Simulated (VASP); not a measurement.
# Si3Ge2 (P6/mmm) in VASP: further runs, part 2 of 2

VASP 6.6.1.

**4. Relaxation of cell and atoms, PBE**

The input, INCAR:

```
SYSTEM = Si3Ge2
  PREC = Accurate
  ENCUT = 600
  EDIFF = 1E-6
  ISMEAR = 0
  SIGMA = 0.1
  LREAL = .False.
  LASPH = .True.
  NELM = 60
  ALGO = Normal
  ISIF = 3
  LWAVE = .False.
  LCHARG = .False.
  GGA = PE
  IBRION = 2
  NSW = 90
  EDIFFG = -0.04
```

The input, KPOINTS:

```
regular mesh
0
Gamma
  6 6 2
  0 0 0
```

The input, POSCAR:

```
Si3Ge2
1.0
    2.7455673400      0.0000000000      0.0000000000
   -1.3727836700      2.3777310700      0.0000000000
    0.0000000000      0.0000000000     12.8912367000
Si Ge
3 2
Direct
    0.0000000000      0.0000000000      0.8000000000
    0.0000000000      0.0000000000      0.0000000000
    0.0000000000      0.0000000000      0.2000000000
    0.0000000000      0.0000000000      0.4000000000
    0.0000000000      0.0000000000      0.6000000000
```

Potentials or basis: VASP PAW PBE potentials, release 64 (Si, Ge_d).

Run with:

```sh
cat potpaw_PBE.64/Si/POTCAR potpaw_PBE.64/Ge_d/POTCAR > POTCAR
mpirun -np 1 vasp_std > vasp.out
```

OUTCAR:

```text
SYSTEM = Si3Ge2
   PREC = Accurate
   ENCUT = 600
   EDIFF = 1E-6
   ISMEAR = 0
   LREAL = .False.
   LASPH = .True.
   NELM = 60
   ISIF = 3
   GGA = PE
   IBRION = 2
   NSW = 90
   EDIFFG = -0.04

 ion  position               nearest neighbor table
   1  0.000  0.000  0.800-   5 2.58   2 2.58
   2  0.000  0.000  0.000-   1 2.58   3 2.58
   3  0.000  0.000  0.200-   4 2.58   2 2.58
   4  0.000  0.000  0.400-   3 2.58   5 2.58
   5  0.000  0.000  0.600-   1 2.58   4 2.58

  LATTYP: Found a hexagonal cell.
 ALAT       =     2.7455673400
 C/A-ratio  =     4.6952906644

  Lattice vectors:

 A1 = (   2.7455673400,   0.0000000000,   0.0000000000)
 A2 = (  -1.3727836700,   2.3777310700,   0.0000000000)
 A3 = (   0.0000000000,   0.0000000000,  12.8912367000)

Analysis of symmetry for initial positions (statically):
=====================================================================
 Subroutine PRICEL returns:
 Original cell was already a primitive cell.

 Routine SETGRP: Setting up the symmetry group for a
 hexagonal supercell.

 Subroutine GETGRP returns: Found 24 space group operations
 (whereof 24 operations were pure point group operations)
 out of a pool of 24 trial point group operations.

The static configuration has the point symmetry D_6h.

Analysis of symmetry for dynamics (positions and initial velocities):
=====================================================================
 Subroutine PRICEL returns:
 Original cell was already a primitive cell.

 Routine SETGRP: Setting up the symmetry group for a
 hexagonal supercell.

 Subroutine GETGRP returns: Found 24 space group operations
 (whereof 24 operations were pure point group operations)
 out of a pool of 24 trial point group operations.

The dynamic configuration has the point symmetry D_6h.

 Subroutine INISYM returns: Found 24 space group operations
 (whereof 24 operations are pure point group operations),
 and found     1 'primitive' translations

[... 110 lines left out ...]
  volume/ion in A,a.u.               =      16.83       113.58
  Fermi-wavevector in a.u.,A,eV,Ry     =   1.277610  2.414333 22.208623  1.632288
  Thomas-Fermi vector in A             =   2.410200
   LORBIT       =      0    0 simple, 1 ext, 2 COOP (PROOUT), +10 PAW based schemes
   GGA     = PE    functional components
   LHFCALC =     F    Hartree Fock is set to
   AEXX    =    0.0000 exact exchange contribution
   IVDW    =     0    specifies the selected vdW correction
   LEPSILON=     F    determine dielectric tensor
   LRPA    =     F    only Hartree local field effects (RPA)
 conjugate gradient relaxation of ions
 non-spin polarized calculation
 Gauss-broadening in eV      SIGMA  =   0.10
  energy-cutoff  :      600.00
  volume of cell :       84.16
 maximum number of plane-waves:      2860
 NGX is ok and might be reduce to    24
   NGX = 11   NGY = 11   NGZ = 51

--------------------------------------- Ionic step        1  -------------------------------------------

 number of electron      40.0000005 magnetization

 Free energy of the ion-electron system (eV)
  ---------------------------------------------------
  ext. energy  EPLUGINS =         0.00000000
  ---------------------------------------------------
  free energy    TOTEN  =       -23.27795149 eV

  energy without entropy =      -23.26797245  energy(sigma->0) =      -23.27296197

------------------------ aborting loop because EDIFF is reached ----------------------------------------

  FORCE on cell =-STRESS in cart. coord.  units (eV):
  Direction    XX          YY          ZZ          XY          YZ          ZX
  --------------------------------------------------------------------------------------
  -------------------------------------------------------------------------------------
  Total       -0.5078284     -0.5078284      5.7824231      0.0000000      0.0000000     -0.0000000
  in kB       -9.6680341     -9.6680341    110.0857308      0.0000000      0.0000000     -0.0000000
  external PRESSURE =      30.2498875 kB  Pullay stress =       0.0000000 kB
[... 98 lines left out ...]
  FREE ENERGIE OF THE ION-ELECTRON SYSTEM (eV)
  ---------------------------------------------------
  free  energy   TOTEN  =       -23.4317920181 eV

  energy  without entropy=      -23.4269184931  energy(sigma->0) =      -23.42935526

[... ionic steps 4 to 13 ...]

--------------------------------------- Ionic step       14  -------------------------------------------

 number of electron      40.0000028 magnetization

------------------------ aborting loop because EDIFF is reached ----------------------------------------
[... 73 lines left out ...]
--------------------------------------- Ionic step       16  -------------------------------------------

 number of electron      40.0000026 magnetization

 Free energy of the ion-electron system (eV)
  ---------------------------------------------------
  ext. energy  EPLUGINS =         0.00000000
  ---------------------------------------------------
  free energy    TOTEN  =       -23.45370368 eV

  energy without entropy =      -23.44924446  energy(sigma->0) =      -23.45147407

 E-fermi :   8.0089     XC(G=0): -10.9080

 val. band max:        7.7562987477   @ k =   0.5000  -0.0000   0.0000
 cond. band min:       8.0403659953   @ k =   0.1667  -0.0000   0.0000
 fundamental gap:      0.2840672476
 Fermi energy:         8.0088906987

 k-point     1 :       0.0000    0.0000    0.0000
  band No.  band energies     occupation
      1     -16.9960      2.00000
      2     -16.9784      2.00000
      3     -16.9784      2.00000
      4     -16.9755      2.00000
      5     -16.9755      2.00000
      6     -16.9363      2.00000
[... 399 lines left out ...]
  FREE ENERGIE OF THE ION-ELECTRON SYSTEM (eV)
  ---------------------------------------------------
  free  energy   TOTEN  =       -23.4537036808 eV

  energy  without entropy=      -23.4492444567  energy(sigma->0) =      -23.45147407

 reached required accuracy - stopping structural energy minimisation
```

It took 18 min on 1 thread of Intel Xeon 8259CL, shared host; peak memory 0.26 GiB.

Results:

```yaml
Free_energy: -23.4537 eV
Relaxed_volume: 17.29 Å³/atom
Relaxed_cell: a = 2.715 Å, b = 2.715 Å, c = 13.543 Å, α = 90.00°, β = 90.00°, γ = 120.00°
Space_group_after_relaxing_to_0.1_Å: P6/mmm (No. 191)
Energy_gained_by_relaxing: 35.2 meV/atom
Ionic_steps: 16
Pressure_after_relaxing: -0.1 GPa
Largest_force_after_relaxing: 0.009 eV/Å
```

Forces on the atoms (eV/Å):
```
Si   0.000  0.000  0.009
Si   0.000  0.000  0.000
Si   0.000  0.000 -0.009
Ge   0.000  0.000 -0.009
Ge   0.000  0.000  0.009
```

Stress tensor (GPa, compression positive):
```
 0.05  0.00  0.00
 0.00  0.05  0.00
 0.00  0.00 -0.35
```

The path:
| step | energy change (eV) | largest force (eV/Å) | pressure (GPa) | volume (Å³) |
| --- | --- | --- | --- | --- |
| 1 | 0.0000 | 0.5349 | 3.02 | 84.16 |
| 2 | -0.1538 | 0.1811 | -1.41 | 87.98 |
| 3 | -0.1538 | 0.1885 | -1.27 | 87.74 |
| 4 | -0.1541 | 0.1850 | -1.31 | 87.85 |
| 5 | -0.1647 | 0.1477 | 0.12 | 86.28 |
| 6 | -0.1648 | 0.1493 | 0.12 | 86.35 |
| 7 | -0.1705 | 0.1070 | 0.45 | 85.91 |
| 8 | -0.1707 | 0.0950 | 0.56 | 85.79 |
| 9 | -0.1739 | 0.0462 | 0.09 | 86.34 |
| 10 | -0.1768 | 0.0559 | 1.52 | 86.65 |
| 11 | -0.1738 | 0.0032 | -0.53 | 87.27 |
| 12 | -0.1744 | 0.0039 | -0.67 | 87.15 |
| 13 | -0.1751 | 0.0216 | -0.46 | 86.90 |
| 14 | -0.1752 | 0.0300 | -0.37 | 86.77 |
| 15 | -0.1752 | 0.0342 | -0.31 | 86.71 |
| 16 | -0.1758 | 0.0093 | -0.08 | 86.45 |

Final structure:
```
Si Ge
1.0
     2.71499    0.00000    0.00000
    -1.35749    2.35125    0.00000
     0.00000    0.00000   13.54302
Si Ge
3 2
Direct
  0.00000 0.00000 0.80486
  0.00000 0.00000 0.00000
  0.00000 0.00000 0.19514
  0.00000 0.00000 0.39521
  0.00000 0.00000 0.60479
```

Caveat: the k points lie up to 0.45 Å⁻¹ apart in the final cell; the highest band isn't always empty, so the run may have too few bands.

**5. Single point, PBE**

The input, INCAR:

```
PREC = Accurate
ENCUT = 520
EDIFF = 1E-6
ISMEAR = 0
SIGMA = 0.1
LREAL = False
LASPH = True
NELM = 60
ALGO = Normal
ISIF = 2
LWAVE = False
LCHARG = False
GGA = PE
NBANDS = 28
```

The input, KPOINTS:

```
Automatic mesh
0
Gamma
  18 18 4
```

The input, POSCAR:

```
Si3Ge2
1.0
    2.7531958756      0.0000000000      0.0000000000
   -1.3765979378      2.3843375699      0.0000000000
    0.0000000000      0.0000000000     12.8267439413
Si Ge
3 2
Direct
    0.0000000000      0.0000000000      0.8089243014
    0.0000000000      0.0000000000      0.0000000000
    0.0000000000      0.0000000000      0.1910756986
    0.0000000000      0.0000000000      0.3929296167
    0.0000000000      0.0000000000      0.6070703833
```

Run with:

```sh
cat potpaw_PBE.64/Si/POTCAR potpaw_PBE.64/Ge_d/POTCAR > POTCAR
mpirun -np 1 vasp_std > vasp.out
```

Run time: 7.5 min. Hardware: 1 thread of Intel Xeon 8259CL, shared host; peak memory 0.34 GiB.

The run converged. Its results:

* Free energy: -23.6678 eV
* Pressure: 0.0 GPa
* Largest force: 0.005 eV/Å
* Band gap on the k mesh: zero (bands 20 and 21 overlap by 9.86 eV)

Forces in eV/Å, atoms in the order of the input:
```
Si   0.000  0.000 -0.002
Si   0.000  0.000  0.000
Si   0.000  0.000  0.002
Ge   0.000  0.000 -0.005
Ge   0.000  0.000  0.005
```

Stress tensor (GPa, compression positive):
```
 0.02  0.00  0.00
 0.00  0.02  0.00
 0.00  0.00 -0.08
```

Levels at points of the mesh, in eV from the Fermi level:
```csv
k point,band 17,band 18,band 19,band 20,band 21,band 22,band 23,band 24
"(0.00, 0.00, 0.00)",-4.79,0.71,0.95,7.49,8.41,8.73,8.73,9.55
"(0.50, 0.00, 0.00)",-4.79,-3.87,-3.49,-2.96,-0.34,0.31,3.05,4.00
"(0.00, 0.00, 0.50)",-2.30,-2.26,3.77,4.84,8.75,8.75,9.37,9.37
"(0.50, 0.00, 0.50)",-4.44,-4.31,-2.65,-2.54,-2.02,2.38,2.56,2.61
```

**6. Overview**

| task | cell | k mesh | cutoff (eV) | gap on the mesh (eV) | pressure (GPa) | largest force (eV/Å) |
| --- | --- | --- | --- | --- | --- | --- |
| single point | a = 2.746, b = 2.746, c = 12.891 Å, angles 90.0, 90.0, 120.0°, 5 atoms, atomic positions A | 6 × 6 × 2 | 520 | none | 2.0 | 0.55 |
| single point | a = 2.716, b = 2.716, c = 13.441 Å, angles 90.0, 90.0, 120.0°, 5 atoms, atomic positions B | 6 × 6 × 2 | 520 | none | 0.0 | 0.01 |
| relaxation of cell and atoms | relaxed from a = 2.746, b = 2.746, c = 12.891 Å, angles 90.0, 90.0, 120.0°, 5 atoms, atomic positions A | 6 × 6 × 2 | 600 | - | -0.1 | 0.01 |
| single point | a = 2.753, b = 2.753, c = 12.827 Å, angles 90.0, 90.0, 120.0°, 5 atoms, atomic positions C | 18 × 18 × 4 | 520 | none | 0.0 | - |

Alike in all rows: level PBE; potentials or basis VASP PAW PBE potentials, release 64 (Si, Ge_d); no spin polarisation; smearing gaussian 0.1 eV.

Caveats: some runs use coarse meshes; the highest band isn't always empty, so the run may have too few bands (at least some runs).

Total energies depend on the potentials used, so only differences within one code and one set of settings carry meaning.

Checking the settings:

There is a warning in the output of one of the VASP runs behind these results (Si3Ge2, PBE, 6×6×2 mesh):

```
Your highest band is occupied at some k-points! Unless you are
performing a calculation for an insulator or semiconductor, without
unoccupied bands, you have included TOO FEW BANDS!! Please increase
the parameter NBANDS in file INCAR to ensure that the highest band
is unoccupied at all k-points. It is always recommended to include
a few unoccupied bands to accelerate the convergence of
molecular-dynamics runs (even for insulators or semiconductors),
since the presence of unoccupied bands improves wavefunction
prediction and helps to suppress 'band-crossings'.
```

With 24 bands the highest one wasn't always empty. A run without an empty band can't tell whether further states should be occupied, and if they should, its results are off.

The run was repeated with this line in the INCAR, and nothing else changed:

```
NBANDS = 34
```

The warning no longer appears.

|  | first run | second run |
| --- | --- | --- |
| energy per atom, σ → 0 (eV) | -4.6903 | -4.7294 |
| relaxed volume per atom (Å³) | 17.29 | 17.15 |
| relaxed length of the first cell vector (Å) | 2.715 | 2.714 |
| relaxed length of the third cell vector (Å) | 13.543 | 13.439 |

With the change the energy per atom falls by 0.0391 eV. As far as this setting goes, the second run's values are the better ones. But the second run ends far from its input cell, whose plane waves it kept, so it should be relaxed again from there. The other settings and the input cell are as before, and weren't tested.

Both runs used VASP 6.6.1, the later one in a build with local bug fixes that don't change this comparison. The second took 136 s on one core of an Intel Xeon 6975P-C, on a shared host.
